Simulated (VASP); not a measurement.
# TePdS in VASP: further runs, part 2 of 2

VASP 6.6.1. Earlier steps stand in the parts before.

## Step 3: Relaxation of cell and atoms, PBE

This run uses another cell than the first one.

File INCAR:

```
PREC = Accurate ; ENCUT = 600
EDIFF = 1E-6 ; ISMEAR = -1
SIGMA = 0.02 ; LREAL = F
LASPH = T ; NELM = 60
ALGO = Normal ; ISIF = 3
LWAVE = F ; LCHARG = F
LDIPOL = T ; IDIPOL = 3
DIPOL = 0.5 0.5 0.500 ; GGA = PE
IBRION = 2 ; NSW = 80
EDIFFG = -0.005
```

File KPOINTS:

```
Automatic mesh
0
Gamma
  12 12 1
```

File POSCAR:

```
TePdS
1.0
    3.5105822600      0.0000000000      0.0000000000
   -1.7552911300      3.0402534192      0.0000000000
    0.0000000000      0.0000000000     18.0000000000
Pd S Te
1 1 1
Direct
    0.3333333333      0.6666666667      0.5000000000
    0.6666666667      0.3333333333      0.5952126422
    0.6666666667      0.3333333333      0.4047873578
```

Potentials or basis: VASP PAW PBE potentials, release 64 (Pd, S, Te).

Run with:

```bash
$ cat potpaw_PBE.64/Pd/POTCAR potpaw_PBE.64/S/POTCAR potpaw_PBE.64/Te/POTCAR > POTCAR
$ mpirun -np 1 vasp_std > vasp.out
```

OUTCAR:

```text
PREC = Accurate
   ENCUT = 600
   EDIFF = 1E-6
   ISMEAR = -1
   LREAL = F
   LASPH = T
   NELM = 60
   ISIF = 3
   GGA = PE
   IBRION = 2
   NSW = 80
   EDIFFG = -0.005

 ion  position               nearest neighbor table
   1  0.333  0.667  0.500-   2 2.65   3 2.65   2 2.65   3 2.65   2 2.65   3 2.65
   2  0.667  0.333  0.595-   1 2.65   1 2.65   1 2.65
   3  0.667  0.333  0.405-   1 2.65   1 2.65   1 2.65

  LATTYP: Found a hexagonal cell.
 ALAT       =     3.5105822600
 C/A-ratio  =     5.1273545717

  Lattice vectors:

 A1 = (   3.5105822600,   0.0000000000,   0.0000000000)
 A2 = (  -1.7552911300,   3.0402534192,   0.0000000000)
 A3 = (   0.0000000000,   0.0000000000,  18.0000000000)

Analysis of symmetry for initial positions (statically):
=====================================================================
 Subroutine PRICEL returns:
 Original cell was already a primitive cell.

 Routine SETGRP: Setting up the symmetry group for a
 hexagonal supercell.

 Subroutine GETGRP returns: Found  6 space group operations
 (whereof  6 operations were pure point group operations)
 out of a pool of 24 trial point group operations.

The static configuration has the point symmetry C_3v.

Analysis of symmetry for dynamics (positions and initial velocities):
=====================================================================
 Subroutine PRICEL returns:
 Original cell was already a primitive cell.

 Routine SETGRP: Setting up the symmetry group for a
 hexagonal supercell.

 Subroutine GETGRP returns: Found  6 space group operations
 (whereof  6 operations were pure point group operations)
 out of a pool of 24 trial point group operations.

The dynamic configuration has the point symmetry C_3v.

 Subroutine INISYM returns: Found  6 space group operations
 (whereof  6 operations are pure point group operations),
 and found     1 'primitive' translations

----------------------------------------------------------------------------------------

                                     Primitive cell

  volume of cell :     192.1151

  direct lattice vectors                    reciprocal lattice vectors
     3.510582260  0.000000000  0.000000000     0.284853032  0.164459975  0.000000000
    -1.755291130  3.040253419  0.000000000     0.000000000  0.328919949  0.000000000
     0.000000000  0.000000000 18.000000000     0.000000000  0.000000000  0.055555556

  length of vectors
     3.510582260  3.510582260 18.000000000     0.328919949  0.328919949  0.055555556

  position of ions in fractional coordinates (direct lattice)
     0.333333333  0.666666667  0.500000000
     0.666666667  0.333333333  0.595212642
     0.666666667  0.333333333  0.404787358

  ion indices of the primitive-cell ions
   primitive index   ion index
                 1           1
                 2           2
                 3           3

----------------------------------------------------------------------------------------

 KPOINTS: Automatic mesh

Automatic generation of k-mesh.
 Grid dimensions read from file:
 generate k-points for:   12   12    1

 Generating k-lattice:

  Cartesian coordinates                     Fractional coordinates (reciprocal lattice)
[... 93 lines left out ...]
--------------------------------------- Ionic step        1  -------------------------------------------

 number of electron      21.9999999 magnetization

 Free energy of the ion-electron system (eV)
  ---------------------------------------------------
  ext. energy  EPLUGINS =         0.00000000
  ---------------------------------------------------
  free energy    TOTEN  =       -11.86358205 eV

  energy without entropy =      -11.85799471  energy(sigma->0) =      -11.86078838

------------------------ aborting loop because EDIFF is reached ----------------------------------------

  FORCE on cell =-STRESS in cart. coord.  units (eV):
  Direction    XX          YY          ZZ          XY          YZ          ZX
  --------------------------------------------------------------------------------------
  -------------------------------------------------------------------------------------
  Total       -0.6773343     -0.6773343     -2.4507094      0.0000000      0.0000000      0.0000000
  in kB       -5.6487481     -5.6487481    -20.4381208      0.0000000      0.0000000      0.0000000
  external PRESSURE =     -10.5785390 kB  Pullay stress =       0.0000000 kB
[... 92 lines left out ...]
  FREE ENERGIE OF THE ION-ELECTRON SYSTEM (eV)
  ---------------------------------------------------
  free  energy   TOTEN  =       -12.0951816867 eV

  energy  without entropy=      -12.0901171354  energy(sigma->0) =      -12.09264941

 dipolmoment           0.000000      0.000000      0.070129 electrons x Angstroem

 E-fermi :   0.0058     XC(G=0):  -4.4011

 val. band max:       -0.1408073102   @ k =   0.0833   0.0000   0.0000
 cond. band min:       0.1316929298   @ k =   0.3333   0.3333   0.0000
 fundamental gap:      0.2725002400
 Fermi energy:         0.0058443970

 k-point     1 :       0.0000    0.0000    0.0000
  band No.  band energies     occupation
      1     -15.0595      2.00000
      2     -11.7784      2.00000
      3      -6.0089      2.00000
      4      -5.4691      2.00000
      5      -5.4691      2.00000
      6      -4.1953      2.00000
      7      -4.1953      2.00000
      8      -2.2898      2.00000
      9      -0.2120      1.99996
     10      -0.2120      1.99996
     11      -0.1597      1.99949
     12       0.8194      0.00000
     13       0.8194      0.00000
     14       2.2909      0.00000
[... 311 lines left out ...]
      2     -11.2543      2.00000
      3      -5.7351      2.00000
      4      -5.5799      2.00000
      5      -4.9585      2.00000
      6      -4.9040      2.00000
      7      -3.6535      2.00000
      8      -3.5793      2.00000
      9      -3.0784      2.00000
     10      -2.7478      2.00000
     11      -2.0768      2.00000
     12       0.1317      0.00369
     13       1.8652      0.00000
     14       4.7580      0.00000
     15       4.9697      0.00000

[... ionic steps 4 to 35 ...]

--------------------------------------- Ionic step       36  -------------------------------------------

 number of electron      21.9999998 magnetization

------------------------ aborting loop because EDIFF is reached ----------------------------------------
[... 69 lines left out ...]
--------------------------------------- Ionic step       38  -------------------------------------------

 number of electron      21.9999998 magnetization

 dipolmoment          -0.000000      0.000000      0.120309 electrons x Angstroem

 Free energy of the ion-electron system (eV)
  ---------------------------------------------------
  ext. energy  EPLUGINS =         0.00000000
  ---------------------------------------------------
  free energy    TOTEN  =       -12.46656511 eV

  energy without entropy =      -12.46645574  energy(sigma->0) =      -12.46651042

 E-fermi :  -0.2325     XC(G=0):  -4.2725

 val. band max:       -0.3246904279   @ k =   0.0000   0.0000   0.0000
 cond. band min:      -0.1447660354   @ k =   0.3333   0.3333   0.0000
 fundamental gap:      0.1799243925
 Fermi energy:        -0.2325225539

 k-point     1 :       0.0000    0.0000    0.0000
  band No.  band energies     occupation
      1     -14.9781      2.00000
      2     -11.8534      2.00000
      3      -5.9628      2.00000
      4      -5.3983      2.00000
      5      -5.3983      2.00000
      6      -4.1619      2.00000
      7      -4.1619      2.00000
      8      -2.4434      2.00000
      9      -0.5982      2.00000
     10      -0.5982      2.00000
     11      -0.3247      1.98026
     12       0.3916      0.00000
     13       0.3916      0.00000
     14       1.8477      0.00000
[... 313 lines left out ...]
      4      -5.4640      2.00000
      5      -5.0728      2.00000
      6      -4.8518      2.00000
      7      -3.6337      2.00000
      8      -3.5468      2.00000
      9      -3.1601      2.00000
     10      -2.8424      2.00000
     11      -2.2767      2.00000
     12      -0.1448      0.02455
     13       1.4525      0.00000
     14       4.5300      0.00000
     15       4.6440      0.00000

------------------------ aborting loop because EDIFF is reached ----------------------------------------

 vacuum level on the upper side and lower side of the slab       (xc-potential included)         0.579        -1.003

  FORCE on cell =-STRESS in cart. coord.  units (eV):
  Direction    XX          YY          ZZ          XY          YZ          ZX
  --------------------------------------------------------------------------------------
  -------------------------------------------------------------------------------------
  Total       -0.0025769     -0.0025769      0.0081689     -0.0000000      0.0000000      0.0000000
  in kB       -0.0204256     -0.0204256      0.0647510     -0.0000000      0.0000000      0.0000000
  external PRESSURE =       0.0079666 kB  Pullay stress =       0.0000000 kB
[... 18 lines left out ...]
  FREE ENERGIE OF THE ION-ELECTRON SYSTEM (eV)
  ---------------------------------------------------
  free  energy   TOTEN  =       -12.4665651076 eV

  energy  without entropy=      -12.4664557383  energy(sigma->0) =      -12.46651042

 reached required accuracy - stopping structural energy minimisation

 vacuum level on the upper side and lower side of the slab         4.310         2.686
```

OSZICAR:

```text
N       E                     dE             d eps       ncg     rms          rms(c)
DAV:   1     0.151618126060E+03    0.15162E+03   -0.86402E+03   570   0.125E+03
DAV:   2    -0.564942071920E+00   -0.15218E+03   -0.14718E+03   798   0.214E+02
DAV:   3    -0.125519487352E+02   -0.11987E+02   -0.11824E+02   675   0.669E+01
DAV:   4    -0.128521809142E+02   -0.30023E+00   -0.30000E+00   870   0.117E+01
[... 468 lines left out ...]
       N       E                     dE             d eps       ncg     rms          rms(c)
DAV:   1    -0.124665758898E+02   -0.10647E-04   -0.10574E-03   570   0.225E-01    0.239E-02
DAV:   2    -0.124665687879E+02    0.71019E-05   -0.72853E-05   675   0.869E-02    0.141E-02
DAV:   3    -0.124665658272E+02    0.29606E-05   -0.14828E-05   668   0.436E-02    0.717E-03
DAV:   4    -0.124665651076E+02    0.71961E-06   -0.23507E-06   586   0.116E-02
  38 F= -.12466565E+02 E0= -.12466510E+02  d E =-.127809E-05
```

Run time: 16 min. Hardware: 1 thread of AMD EPYC 9R45 (Zen 5), shared host; peak memory 0.38 GiB.

Results:

- Free energy: -12.4666 eV
- Relaxed cell: a = 4.011 Å, b = 4.011 Å, c = 14.507 Å, α = 90.00°, β = 90.00°, γ = 120.00°
- Space group after relaxing (to 0.1 Å): P3m1 (No. 156)
- Energy gained by relaxing: 201.0 meV/atom
- Ionic steps: 38
- Largest force after relaxing: 0.003 eV/Å
- Band gap on the k mesh: 0.18 eV (least direct gap 0.47 eV)

Forces on the atoms (eV/Å):
```
Pd   0.000  0.000 -0.003
S    0.000  0.000  0.003
Te   0.000  0.000  0.000
```

Step by step:
```tsv
step	energy change (eV)	largest force (eV/Å)	pressure (GPa)	volume (Å³)
1	0.0000	1.5186	-1.06	192.12
2	-0.2184	1.2673	0.89	180.55
3	-0.2316	1.0858	1.73	177.01
4	-0.3434	0.2419	0.84	181.45
5	-0.3535	0.2534	0.56	183.60
6	-0.3536	0.2189	0.58	183.41
7	-0.3621	0.1827	-0.17	187.24
8	-0.3624	0.1544	-0.05	186.63
9	-0.3657	0.1420	-0.03	186.76
10	-0.3760	0.1168	0.07	187.09
11	-0.3928	0.0488	0.33	187.64
12	-0.4338	0.1268	1.13	188.20
13	-0.2455	3.6581	4.33	187.00
14	-0.4571	0.1638	1.18	188.22
15	-0.4980	0.8879	2.25	187.90
16	-0.5009	0.6268	2.02	188.00
17	-0.5001	0.7741	2.16	187.94
18	-0.5004	0.7843	2.16	187.97
19	-0.5012	0.8148	2.17	188.06
20	-0.5024	0.8782	2.20	188.24
21	-0.5032	1.0151	2.26	188.59
22	-0.5049	1.0062	2.24	188.71
23	-0.5101	0.9791	2.18	189.05
24	-0.5201	0.9259	2.05	189.73
25	-0.5381	0.8207	1.78	191.11
26	-0.5670	0.6181	1.29	193.87
27	-0.5986	0.2434	0.43	199.44
28	-0.6026	0.0811	0.07	202.12
29	-0.6027	0.0674	0.03	202.39
30	-0.6027	0.0591	0.03	202.37
31	-0.6029	0.0355	0.02	202.29
32	-0.6030	0.0184	-0.01	202.15
33	-0.6030	0.0093	-0.01	202.18
34	-0.6030	0.0089	0.00	202.20
35	-0.6030	0.0088	-0.01	202.19
36	-0.6030	0.0086	0.00	202.18
37	-0.6030	0.0068	-0.01	202.17
38	-0.6030	0.0031	0.00	202.13
```

Final structure:
```yaml
crystal:
  lattice:
    - [4.01103, 0.00000, 0.00000]
    - [-2.00552, 3.47366, 0.00000]
    - [0.00000, 0.00000, 14.50726]
  atoms:
    - { symbol: Pd, position: [0.33333, 0.66667, 0.50203] }
    - { symbol: S, position: [0.66667, 0.33333, 0.58384] }
    - { symbol: Te, position: [0.66667, 0.33333, 0.41413] }
```

Levels at points of the mesh, in eV from the valence-band top:
| k point | band 9 | band 10 | band 11 | band 12 | band 13 | band 14 |
| --- | --- | --- | --- | --- | --- | --- |
| (0.00, 0.00, 0.00) | -0.27 | -0.27 | 0.00 | 0.72 | 0.72 | 2.17 |
| (0.50, 0.00, 0.00) | -2.49 | -2.00 | -1.88 | 0.84 | 1.56 | 3.47 |

Caveat: the relaxation moved the vacuum too, so the length across it says nothing of the material; a cell axis changed by over 15 % at a fixed basis, so the end point is rough; spin-orbit coupling is left out, which moves the levels of the heavy elements.

Refining the calculation:

A setting needs another look in one of the VASP runs behind these results (TePdS, PBE, 12×12×1 mesh). ISIF = 3 relaxes the whole cell, including the vector across the vacuum. That length has no physical value to relax to, so the relaxed volume means nothing, and if the vacuum shrinks the periodic images begin to interact. Only the in-plane vectors should relax.

So the calculation was run again with this line in the INCAR, all else as before:

```
LATTICE_CONSTRAINTS = .TRUE. .TRUE. .FALSE.
```

|  | first run | second run |
| --- | --- | --- |
| length of the vector across the vacuum (Å) | 14.507 | 18.000 |
| relaxed length of the first cell vector (Å) | 4.011 | 4.011 |
| relaxed length of the second cell vector (Å) | 4.011 | 4.011 |
| gap on the k mesh (eV) | 0.18 | 0.18 |

The first run's third vector and volume are artefacts of the relaxation. The in-plane vectors agree to 0.002 Å, so those stand.

Both runs used VASP 6.6.1, the later one in a build with local bug fixes that don't change this comparison. The second took 59 min on one core of an Intel Xeon Platinum 8375C, on a shared host.
